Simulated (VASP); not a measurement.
# Os (P3_121) in VASP: a series of runs

Os is run at these levels: PBE; tasks: single point, relaxation of cell and atoms.

All numbers are computed with VASP 6.6.1; they aren't measurements. Logs are shortened: lines on timing, memory, paths and dates and some standing lists are left out, and cuts for length are marked.

### 1 The cell of the first run

The structure is trigonal, space group P3_121 (No. 152). Conventional cell: a = 3.530 Å, b = 3.530 Å, c = 4.005 Å, α = 90.00°, β = 90.00°, γ = 120.00°. Os (site symmetry 2) has 2 Os at 1.92 Å within 2.5 Å.

### 2 Single point, PBE

Input file INCAR:

```
SYSTEM = Os
ALGO     = Normal         ! electronic algorithm
EDIFF    = 1E-7           ! SCF threshold, eV
ENCUT    = 520            ! plane-wave cutoff, eV
GGA      = PE             ! functional
ISIF     = 2              ! what is computed and relaxed
ISMEAR   = 0              ! smearing method
LASPH    = .TRUE.         ! aspherical terms in the spheres
LCHARG   = .TRUE.         ! write CHGCAR
LELF     = .TRUE.         ! ELF
LREAL    = .FALSE.        ! projectors in reciprocal space
LVHAR    = .TRUE.       
LWAVE    = .FALSE.        ! write WAVECAR
NBANDS   = 19             ! bands
NELM     = 60             ! most SCF steps
PREC     = Accurate       ! precision mode
SIGMA    = 0.1            ! smearing width, eV
```

Input file KPOINTS:

```
k-points
0
G
  6 6 4
  0 0 0
```

Input file POSCAR:

```
Os
1.0
    3.5303613409      0.0000000000      0.0000000000
   -1.7651806705      3.0573826058      0.0000000000
    0.0000000000      0.0000000000      4.0053131196
Os
3
Direct
    0.2254000000      0.0000000000      0.3333333333
    0.0000000000      0.2254000000      0.6666666667
    0.7746000000      0.7746000000      0.0000000000
```

Potentials or basis: VASP PAW PBE potentials, release 64 (Os).

Launch:

```
$ cat potpaw_PBE.64/Os/POTCAR > POTCAR
$ mpirun -np 1 vasp_std > vasp.out
```

OUTCAR:

```text
SYSTEM = Os
   EDIFF = 1E-7
   ENCUT = 520
   GGA = PE
   ISIF = 2
   ISMEAR = 0
   LASPH = .TRUE.
   LREAL = .FALSE.
   NELM = 60
   PREC = Accurate

 ion  position               nearest neighbor table
   1  0.225  0.000  0.333-   3 1.92   2 1.92   3 2.78   3 2.78   2 2.78   2 2.78   2 3.00   3 3.00

   2  0.000  0.225  0.667-   3 1.92   1 1.92   3 2.78   3 2.78   1 2.78   1 2.78   1 3.00   3 3.00

   3  0.775  0.775  0.000-   1 1.92   2 1.92   2 2.78   1 2.78   1 2.78   2 2.78   1 3.00   2 3.00

  LATTYP: Found a hexagonal cell.
 ALAT       =     3.5303613409
 C/A-ratio  =     1.1345334749

  Lattice vectors:

 A1 = (   3.5303613409,   0.0000000000,   0.0000000000)
 A2 = (  -1.7651806705,   3.0573826058,   0.0000000000)
 A3 = (   0.0000000000,   0.0000000000,   4.0053131196)

Analysis of symmetry for initial positions (statically):
=====================================================================
 Subroutine PRICEL returns:
 Original cell was already a primitive cell.

 Routine SETGRP: Setting up the symmetry group for a
 hexagonal supercell.

 Subroutine GETGRP returns: Found  6 space group operations
 (whereof  2 operations were pure point group operations)
 out of a pool of 24 trial point group operations.

The static configuration has the point symmetry C_2 .
 The point group associated with its full space group is D_3 .

Analysis of symmetry for dynamics (positions and initial velocities):
=====================================================================
 Subroutine PRICEL returns:
 Original cell was already a primitive cell.

 Routine SETGRP: Setting up the symmetry group for a
 hexagonal supercell.

 Subroutine GETGRP returns: Found  6 space group operations
 (whereof  2 operations were pure point group operations)
 out of a pool of 24 trial point group operations.

The dynamic configuration has the point symmetry C_2 .
 The point group associated with its full space group is D_3 .

 Subroutine INISYM returns: Found  6 space group operations
 (whereof  2 operations are pure point group operations),
 and found     1 'primitive' translations

----------------------------------------------------------------------------------------

[... 88 lines left out ...]
   LNONCOLLINEAR =      F non collinear calculations
   LSORBIT =      F    spin-orbit coupling
   LASPH  =      T    aspherical Exc in radial PAW
   ENCUT  =  520.0 eV  38.22 Ry    6.18 a.u.   6.56  6.56  7.45*2*pi/ulx,y,z
   NELM   =     60;   NELMIN=  2; NELMDL= -5     # of ELM steps
   EDIFF  = 0.1E-06   stopping-criterion for ELM
   LREAL  =      F    real-space projection
   EDIFFG = 0.1E-05   stopping-criterion for IOM
   NSW    =      0    number of steps for IOM
   IBRION =     -1    ionic relax: 0-MD 1-quasi-New 2-CG
   NFREE  =      0    steps in history (QN), initial steepest desc. (CG)
   ISIF   =      2    stress and relaxation
   ISYM   =      2    0-nonsym 1-usesym 2-fastsym
   POTIM  = 0.5000    time-step for ionic-motion
   TEBEG  =    0.0;   TEEND  =   0.0 temperature during run
   PSTRESS=    0.0 pullay stress
   NELECT =      24.0000    total number of electrons
   NUPDOWN=      -1.0000    fix difference up-down
   EMIN   =  10.00;   EMAX   =-10.00  energy-range for DOS
   EFERMI =   0.00;   METHOD = LEGACY
   ISMEAR =     0;   SIGMA  =   0.10  broadening in eV -4-tet -1-fermi 0-gaus
   EFERMI_NEDOS =   21; number of points for ismear=-14 and -15
   IALGO  =     38    algorithm
   IMIX   =      4    mixing-type and parameters
     AMIX     =   0.40;   BMIX     =  1.00
     AMIX_MAG =   1.60;   BMIX_MAG =  1.00
  volume/ion in A,a.u.               =      14.41        97.25
  Fermi-wavevector in a.u.,A,eV,Ry     =   1.345479  2.542586 24.630796  1.810312
  Thomas-Fermi vector in A             =   2.473388
   LORBIT       =      0    0 simple, 1 ext, 2 COOP (PROOUT), +10 PAW based schemes
   GGA     = PE    functional components
   LHFCALC =     F    Hartree Fock is set to
   AEXX    =    0.0000 exact exchange contribution
   IVDW    =     0    specifies the selected vdW correction
   LEPSILON=     F    determine dielectric tensor
   LRPA    =     F    only Hartree local field effects (RPA)
 non-spin polarized calculation
 Gauss-broadening in eV      SIGMA  =   0.10
  energy-cutoff  :      520.00
  volume of cell :       43.23
 maximum number of plane-waves:      1202
 NGX is ok and might be reduce to    28
   NGX = 13   NGY = 13   NGZ = 15

 number of electron      23.9999999 magnetization

 Free energy of the ion-electron system (eV)
  ---------------------------------------------------
  ext. energy  EPLUGINS =         0.00000000
  ---------------------------------------------------
  free energy    TOTEN  =       -18.40155149 eV

  energy without entropy =      -18.38777417  energy(sigma->0) =      -18.39466283

 E-fermi :   9.3727     XC(G=0): -13.4724

 val. band max:        9.2966047095   @ k =   0.3333   0.3333   0.2500
 cond. band min:       9.4015552070   @ k =   0.3333   0.1667   0.0000
 fundamental gap:      0.1049504974
 Fermi energy:         9.3727183734

 k-point     1 :       0.0000    0.0000    0.0000
  band No.  band energies     occupation
      1      -1.0097      2.00000
      2       0.7092      2.00000
      3       0.7092      2.00000
      4       1.6386      2.00000
      5       2.0582      2.00000
      6       2.0582      2.00000
[... 505 lines left out ...]
      6       3.8239      2.00000
[... 11 lines left out ...]
     18      13.9983      0.00000
     19      16.6090      0.00000

------------------------ aborting loop because EDIFF is reached ----------------------------------------

  FORCE on cell =-STRESS in cart. coord.  units (eV):
  Direction    XX          YY          ZZ          XY          YZ          ZX
  --------------------------------------------------------------------------------------
  -------------------------------------------------------------------------------------
  Total       37.5179462     37.5179462     64.8122341     -0.0000000     -0.0000000      0.0000000
  in kB     1390.4142705   1390.4142705   2401.9399844     -0.0000000     -0.0000000      0.0000000
  external PRESSURE =    1727.5895085 kB  Pullay stress =       0.0000000 kB

 VOLUME and BASIS-vectors are now :
 -----------------------------------------------------------------------------
  energy-cutoff  :      520.00
  volume of cell :       43.23
      direct lattice vectors                 reciprocal lattice vectors
     3.530361341  0.000000000  0.000000000     0.283257124  0.163538577  0.000000000
    -1.765180670  3.057382606  0.000000000     0.000000000  0.327077154  0.000000000
     0.000000000  0.000000000  4.005313120     0.000000000  0.000000000  0.249668371

 POSITION                                       TOTAL-FORCE (eV/Angst)
 -----------------------------------------------------------------------------------
      0.79574      0.00000      1.33510        25.871454      0.000000      0.000000
     -0.39787      0.68913      2.67021       -12.935727     22.405336     -0.000000
      1.36731      2.36825      0.00000       -12.935727    -22.405336      0.000000
 -----------------------------------------------------------------------------------
    total drift:                               -0.000000     -0.000000      0.000000

  FREE ENERGIE OF THE ION-ELECTRON SYSTEM (eV)
  ---------------------------------------------------
  free  energy   TOTEN  =       -18.4015514893 eV

  energy  without entropy=      -18.3877741718  energy(sigma->0) =      -18.39466283
```

OSZICAR:

```text
N       E                     dE             d eps       ncg     rms          rms(c)
DAV:   1     0.195559887735E+03    0.19556E+03   -0.11345E+04   912   0.121E+03
DAV:   2    -0.704451247487E+01   -0.20260E+03   -0.19208E+03   924   0.418E+02
DAV:   3    -0.191677389519E+02   -0.12123E+02   -0.11679E+02  1079   0.864E+01
DAV:   4    -0.194334310893E+02   -0.26569E+00   -0.26459E+00  1023   0.139E+01
DAV:   5    -0.194359675933E+02   -0.25365E-02   -0.25359E-02  1072   0.113E+00    0.288E+01
DAV:   6    -0.187407123264E+02    0.69526E+00   -0.16775E-01   975   0.266E+00    0.174E+01
DAV:   7    -0.184031421083E+02    0.33757E+00   -0.28705E-01  1002   0.364E+00    0.513E-01
DAV:   8    -0.184016513559E+02    0.14908E-02   -0.17023E-02   993   0.880E-01    0.175E-01
DAV:   9    -0.184015941706E+02    0.57185E-04   -0.51006E-04  1100   0.180E-01    0.452E-02
DAV:  10    -0.184015628592E+02    0.31311E-04   -0.34581E-05  1041   0.469E-02    0.165E-02
DAV:  11    -0.184015523414E+02    0.10518E-04   -0.44314E-06   996   0.235E-02    0.295E-03
DAV:  12    -0.184015514485E+02    0.89296E-06   -0.15085E-07   682   0.409E-03    0.118E-03
DAV:  13    -0.184015514893E+02   -0.40837E-07   -0.21252E-08   534   0.149E-03
   1 F= -.18401551E+02 E0= -.18394663E+02  d E =-.137773E-01
```

stdout:

```text
POSCAR found type information on POSCAR Os
 POSCAR found :  1 types and       3 ions
 scaLAPACK will be used
 LDA part: xc-table for (Slater+PW92), standard interpolation
 POSCAR, INCAR and KPOINTS ok, starting setup
 FFT: planning ... GRIDC
 FFT: planning ... GRID_SOFT
 FFT: planning ... GRID
 WAVECAR not read
 entering main loop
```

Run time: 31 s. Hardware: 1 thread of Intel Xeon 8259CL, shared host; peak memory 0.16 GiB.

What came out:

| Quantity | Value |
| --- | --- |
| Free energy | -18.4016 eV |
| Pressure | 172.8 GPa |
| Largest force | 25.871 eV/Å |
| Band gap on the k mesh | zero (bands 12 and 13 overlap by 0.64 eV) |

Forces in eV/Å, atoms in the order of the input:
```
Os   25.871   0.000   0.000
Os  -12.936  22.405   0.000
Os  -12.936 -22.405   0.000
```

Caveat: the k points lie up to 0.39 Å⁻¹ apart, too coarse for converged energies and pressures of a metal; atoms lie so close that the PAW spheres overlap strongly, which falsifies energies and pressures; spin-orbit coupling is left out, which moves the levels of the heavy elements; forces of over 1 eV/Å act on the atoms, so gaps and moduli don't describe the material at rest.

### 3 Relaxation of cell and atoms, PBE

Input file INCAR:

```
  PREC = Accurate
  ENCUT = 600
  EDIFF = 1E-6
  ISMEAR = 0
  SIGMA = 0.1
  LREAL = F
  LASPH = T
  NELM = 60
  ALGO = Normal
  ISIF = 3
  LWAVE = F
  LCHARG = F
  GGA = PE
  IBRION = 2
  NSW = 90
  EDIFFG = -0.04
```

Input file KPOINTS:

```
Automatic mesh
0
Gamma
  6 6 4
```

POSCAR is that of step 2.

Potentials or basis: VASP PAW PBE potentials, release 64 (Os).

Launch:

```
$ cat potpaw_PBE.64/Os/POTCAR > POTCAR
$ mpirun -np 1 vasp_std > vasp.out
```

It took 13 min on 1 thread of Intel Xeon 8259CL, shared host; peak memory 0.19 GiB.

The run converged. Its results:

```yaml
Free_energy: -33.2462 eV
Relaxed_volume: 14.33 Å³/atom
Relaxed_cell: a = 2.738 Å, b = 2.738 Å, c = 6.623 Å, α = 90.00°, β = 90.00°, γ = 120.00°
Space_group_after_relaxing_to_0.1_Å: Fm-3m (No. 225)
Pressure_after_relaxing: 0.0 GPa
Largest_force_after_relaxing: 0.017 eV/Å
```

Forces in eV/Å, atoms in the order of the input:
```
Os   0.017  0.000  0.000
Os  -0.009  0.015  0.000
Os  -0.009 -0.015  0.000
```

Stress tensor (GPa, compression positive):
```
-0.10  0.00  0.00
 0.00 -0.10  0.00
 0.00  0.00  0.13
```

Final structure:
```yaml
crystal:
  lattice:
    - [2.73766, 0.00000, 0.00000]
    - [-1.36883, 2.37089, 0.00000]
    - [0.00000, 0.00000, 6.62325]
  atoms:
    - { symbol: Os, position: [0.33268, 0.00000, 0.33333] }
    - { symbol: Os, position: [0.00000, 0.33268, 0.66667] }
    - { symbol: Os, position: [0.66732, 0.66732, 0.00000] }
```

Levels at points of the mesh, in eV from the Fermi level:
```tsv
k point	band 8	band 9	band 10	band 11	band 12	band 13	band 14	band 15	band 16
(0.00, 0.00, 0.00)	-2.91	-2.91	-2.91	-2.83	-2.83	-0.14	-0.14	0.89	0.90
(0.50, 0.00, 0.00)	-2.65	-2.29	-2.28	2.12	2.14	2.16	2.17	2.85	2.85
(0.00, 0.00, 0.50)	-2.71	-2.70	-2.70	-2.70	-0.39	-0.38	-0.38	-0.37	-0.24
(0.50, 0.00, 0.50)	-1.62	-1.62	-0.44	0.38	0.39	2.07	2.26	2.39	2.40
```

Caveat: the k points lie up to 0.44 Å⁻¹ apart in the final cell; the highest band isn't always empty, so the run may have too few bands; a cell axis changed by over 15 % at a fixed basis, so the end point is rough; spin-orbit coupling is left out, which moves the levels of the heavy elements.

The gap in the log of VASP goes by the Fermi energy; the results here count the filled bands.

A closer look at the VASP input:

There is a warning in the output of one of the VASP runs behind these results (Os, PBE, 6×6×4 mesh):

```
Your highest band is occupied at some k-points! Unless you are
performing a calculation for an insulator or semiconductor, without
unoccupied bands, you have included TOO FEW BANDS!! Please increase
the parameter NBANDS in file INCAR to ensure that the highest band
is unoccupied at all k-points. It is always recommended to include
a few unoccupied bands to accelerate the convergence of
molecular-dynamics runs (even for insulators or semiconductors),
since the presence of unoccupied bands improves wavefunction
prediction and helps to suppress 'band-crossings'.
```

With 16 bands the highest one wasn't always empty. A run without an empty band can't tell whether further states should be occupied, and if they should, its results are off.

The run was repeated with this line in the INCAR, and nothing else changed:

```
NBANDS = 23
```

The warning no longer appears.

|  | first run | second run |
| --- | --- | --- |
| energy per atom, σ → 0 (eV) | -11.0807 | -11.0807 |
| relaxed volume per atom (Å³) | 14.33 | 14.33 |
| relaxed length of the first cell vector (Å) | 2.738 | 2.738 |
| relaxed length of the third cell vector (Å) | 6.623 | 6.623 |

Here the values hardly move, which could only be known by checking.

Both runs used VASP 6.6.1, the later one in a build with local bug fixes. The second took 5.0 min on one core of an Intel Xeon 6975P-C, on a shared host.
